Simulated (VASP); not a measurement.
# PmSe (F-43m) in VASP: notebook, part 2 of 2

VASP 6.6.1. Earlier steps stand in the parts before.

### 5 Single point, LDA+U, collinear spin, ferromagnetic start

This run uses another cell than the first one: it holds 2 atoms, not 4.

Input file INCAR:

```
SYSTEM = PmSe
  PREC = Accurate
  ENCUT = 520
  EDIFF = 1E-6
  ISMEAR = 0
  SIGMA = 0.05
  LREAL = .False.
  LASPH = .True.
  NELM = 150
  ALGO = Normal
  ISIF = 2
  LWAVE = .False.
  LCHARG = .False.
  ISPIN = 2
  MAGMOM = 4 0
  LORBIT = 11
  NUPDOWN = 0
  LMAXMIX = 6
  LDAU = .True.
  LDAUTYPE = 2
  LDAUL = 3 -1
  LDAUU = 4 0
  LDAUJ = 0 0
  LDAUPRINT = 1
  GGA = CA
```

Input file KPOINTS:

```
regular mesh
0
Gamma
  5 5 5
  0 0 0
```

Input file POSCAR:

```
PmSe
1.0
    0.0000000000      3.2231904100      3.2231904100
    3.2231904100      0.0000000000      3.2231904100
    3.2231904100      3.2231904100      0.0000000000
Pm Se
1 1
Direct
    0.0000000000      0.0000000000      0.0000000000
    0.2500000000      0.2500000000      0.2500000000
```

Run with:

```console
$ cat potpaw_PBE.64/Pm/POTCAR potpaw_PBE.64/Se/POTCAR > POTCAR
$ mpirun -np 1 vasp_std > vasp.out
```

It took 52 s on 1 thread of Intel Xeon Platinum 8375C at 2.90GHz (Ice Lake), shared host; peak memory 0.2 GiB.

Results (log left out):

```
Free energy                                           : -9.9219 eV
Pressure                                              : 1.2 GPa
Net moment                                            : 0.00 μB per cell
Site moments                                          : Pm -0.47; Se +0.01 μB
Valence electrons inside the program's atomic spheres : Pm 12.37; Se 3.96
```

Eigenvalues of the final occupation matrices:
```
    site  spin  trace                         eigenvalues
site 1 f     1   1.85  0.00 0.00 0.00 0.29 0.29 0.29 0.96
site 1 f     2   2.47  0.00 0.00 0.00 0.01 0.82 0.82 0.82
```

Caveat: the magnetic or orbital state may not be the lowest; the moment is held away from its start; the PAW data sets were made with another functional, which shifts forces and pressure a little; spin-orbit coupling is left out, which moves the levels of the heavy elements; the total moment is fixed, so each spin has its own Fermi level. The state reached can hang on the start; a lower one may exist.

### 6 Single point, PBE+U, collinear spin, ferromagnetic start

This run uses another cell than the first one: it holds 2 atoms, not 4.

Input file INCAR:

```
  PREC = Accurate
  ENCUT = 520
  EDIFF = 1E-7
  ISMEAR = 0
  SIGMA = 0.05
  LREAL = F
  LASPH = T
  NELM = 150
  ALGO = Normal
  ISIF = 2
  LWAVE = F
  LCHARG = F
  ISPIN = 2
  MAGMOM = 4 0
  LORBIT = 11
  LMAXMIX = 6
  LDAU = T
  LDAUTYPE = 2
  LDAUL = 3 -1
  LDAUU = 5 0
  LDAUJ = 0 0
  LDAUPRINT = 1
  GGA = PE
  NBANDS = 22
```

Input file KPOINTS:

```
Automatic mesh
0
Gamma
  5 5 5
```

POSCAR is that of step 5.

Potentials or basis: VASP PAW PBE potentials, release 64 (Pm, Se).

Run with:

```console
$ cat potpaw_PBE.64/Pm/POTCAR potpaw_PBE.64/Se/POTCAR > POTCAR
$ mpirun -np 1 vasp_std > vasp.out
```

OUTCAR:

```text
PREC = Accurate
   ENCUT = 520
   EDIFF = 1E-7
   ISMEAR = 0
   LREAL = F
   LASPH = T
   NELM = 150
   ISIF = 2
   ISPIN = 2
   LORBIT = 11
   GGA = PE

 ion  position               nearest neighbor table
   1  0.000  0.000  0.000-   2 2.79   2 2.79   2 2.79   2 2.79
   2  0.250  0.250  0.250-   1 2.79   1 2.79   1 2.79   1 2.79

  LATTYP: Found a face centered cubic cell.
 ALAT       =     6.4463808200

  Lattice vectors:

 A1 = (   0.0000000000,   3.2231904100,   3.2231904100)
 A2 = (   3.2231904100,   0.0000000000,   3.2231904100)
 A3 = (   3.2231904100,   3.2231904100,   0.0000000000)

Analysis of symmetry for initial positions (statically):
=====================================================================
 Subroutine PRICEL returns:
 Original cell was already a primitive cell.

 Routine SETGRP: Setting up the symmetry group for a
[... 491 lines left out ...]
      3     -13.8586      1.00000
      4     -13.8586      1.00000
      5      -9.1105      1.00000
      6       0.7837      1.00000
[... 239 lines left out ...]
     21      10.8333      0.00000
     22      12.0054      0.00000

------------------------ aborting loop because EDIFF is reached ----------------------------------------

  FORCE on cell =-STRESS in cart. coord.  units (eV):
  Direction    XX          YY          ZZ          XY          YZ          ZX
  --------------------------------------------------------------------------------------
  -------------------------------------------------------------------------------------
  Total        2.4311123      2.4311123      2.4311123      0.0000000      0.0000000     -0.0000000
  in kB       58.1604440     58.1604440     58.1604440      0.0000000      0.0000000     -0.0000000
  external PRESSURE =      58.1604440 kB  Pullay stress =       0.0000000 kB

 VOLUME and BASIS-vectors are now :
 -----------------------------------------------------------------------------
  energy-cutoff  :      520.00
  volume of cell :       66.97
      direct lattice vectors                 reciprocal lattice vectors
     0.000000000  3.223190410  3.223190410    -0.155125803  0.155125803  0.155125803
     3.223190410  0.000000000  3.223190410     0.155125803 -0.155125803  0.155125803
     3.223190410  3.223190410  0.000000000     0.155125803  0.155125803 -0.155125803

 POSITION                                       TOTAL-FORCE (eV/Angst)
 -----------------------------------------------------------------------------------
      0.00000      0.00000      0.00000        -0.000000     -0.000000     -0.000000
      1.61160      1.61160      1.61160         0.000000      0.000000      0.000000
 -----------------------------------------------------------------------------------
    total drift:                                0.000000      0.000000      0.000000

  FREE ENERGIE OF THE ION-ELECTRON SYSTEM (eV)
  ---------------------------------------------------
  free  energy   TOTEN  =       -12.5685512490 eV

  energy  without entropy=      -12.5596187758  energy(sigma->0) =      -12.56408501

 total charge

# of ion       s       p       d       f       tot
--------------------------------------------------
    1        2.010   5.562   0.519   4.289  12.380
    2        1.441   2.519   0.024   0.000   3.984
--------------------------------------------------
tot          3.451   8.081   0.543   4.289  16.365

 magnetization (x)

# of ion       s       p       d       f       tot
--------------------------------------------------
    1       -0.012   0.016   0.184   4.253   4.442
    2       -0.006  -0.056   0.018   0.000  -0.044
--------------------------------------------------
tot         -0.017  -0.040   0.202   4.253   4.398
```

stdout:

```text
POSCAR found type information on POSCAR PmSe
 POSCAR found :  2 types and       2 ions
 scaLAPACK will be used
 LDA part: xc-table for (Slater+PW92), standard interpolation
 POSCAR, INCAR and KPOINTS ok, starting setup
 FFT: planning ... GRIDC
 FFT: planning ... GRID_SOFT
 FFT: planning ... GRID
 WAVECAR not read
 entering main loop
```

Run time: 2.2 min. Hardware: 1 thread of Intel Xeon Platinum 8375C at 2.90GHz (Ice Lake), shared host; peak memory 0.25 GiB.

What came out:

```yaml
Free_energy: -12.5686 eV
Pressure: 5.8 GPa
Band_gap_on_the_k_mesh: none (metal or under the smearing width)
Net_moment: 5.00 μB per cell
Site_moments: Pm +4.44; Se -0.04 μB
Valence_electrons_inside_the_program's_atomic_spheres: Pm 12.38; Se 3.98
```

Eigenvalues of the final occupation matrices:
```
    site  spin  trace                         eigenvalues
site 1 f     1   4.28  0.12 0.12 0.12 0.97 0.98 0.98 0.98
site 1 f     2   0.02  0.00 0.00 0.00 0.00 0.00 0.00 0.00
```

Caveat: the magnetic or orbital state may not be the lowest; spin-orbit coupling is left out, which moves the levels of the heavy elements.

### 7 Summary

| level | spin | U | fixed moment (μB) | supercell matrix | gap on the mesh (eV) | pressure (GPa) | moment (μB) |
| --- | --- | --- | --- | --- | --- | --- | --- |
| LDA+U | collinear, antiferromagnetic start | Pm f U = 4 eV | - | [1, 0, 0, 0, 1, 0, 0, 0, 2] | 0.07 | 4.8 | 0.00 |
| LDA+U | collinear, zero start | Pm f U = 4 eV | - | - | none | 2.1 | 4.87 |
| LDA+U | collinear, random start | Pm f U = 4 eV | - | - | none | 1.7 | 0.93 |
| LDA+U | collinear, ferromagnetic start | Pm f U = 4 eV | 0 | - | - | 1.2 | 0.00 |
| PBE+U | collinear, ferromagnetic start | Pm f U = 5 eV | - | - | none | 5.8 | 5.00 |

Alike in all rows: task single point; potentials or basis VASP PAW PBE potentials, release 64 (Pm, Se); cell as given; k mesh 5 × 5 × 5; cutoff (eV) 520; smearing gaussian 0.05 eV.

Without relaxation the gap runs from zero (LDA+U) to 0.07 eV (LDA+U). The pressure there spans 1.2 GPa (LDA+U) to 5.8 GPa (PBE+U); a positive pressure means that this level wants a larger cell, a negative one a smaller.

Caveats: the magnetic or orbital state may not be the lowest; spin-orbit coupling is left out, which moves the levels of the heavy elements; the PAW data sets were made with another functional, which shifts forces and pressure a little (some runs); an odd mesh through Γ misses points on the zone boundary, where band edges often lie (some runs); the moment is held away from its start (some runs); the total moment is fixed, so each spin has its own Fermi level (some runs).

Total energies depend on the potentials used, so only differences within one code and one set of settings carry meaning.

A second look at the settings:

There is a warning in the output of one of the VASP runs behind these results (PmSe, LDA+U, 5×5×5 mesh; its input isn't in this part, but step 7 uses its results):

```
Your highest band is occupied at some k-points! Unless you are
performing a calculation for an insulator or semiconductor, without
unoccupied bands, you have included TOO FEW BANDS!! Please increase
the parameter NBANDS in file INCAR to ensure that the highest band
is unoccupied at all k-points. It is always recommended to include
a few unoccupied bands to accelerate the convergence of
molecular-dynamics runs (even for insulators or semiconductors),
since the presence of unoccupied bands improves wavefunction
prediction and helps to suppress 'band-crossings'.
```

With 14 bands the highest one wasn't always empty. A run without an empty band can't tell whether further states should be occupied, and if they should, its results are off.

The run was repeated with this line in the INCAR, and nothing else changed:

```
NBANDS = 20
```

The warning no longer appears.

|  | first run | second run |
| --- | --- | --- |
| energy per atom, σ → 0 (eV) | -6.8970 | -6.7669 |
| pressure (GPa) | 2.08 | 2.55 |
| size of the cell's net moment (μB) | 4.87 | 4.91 |

With the change the energy per atom rises by 0.1301 eV and the pressure rises by 0.47 GPa. The second run ends at a higher free energy than the first, so it may have settled in another state. The other settings and the input cell are as before, and weren't tested.

Both runs used VASP 6.6.1, the later one in a build with local bug fixes that don't change this comparison. The second took 48 s on one core of an Intel Xeon 6975P-C, on a shared host.
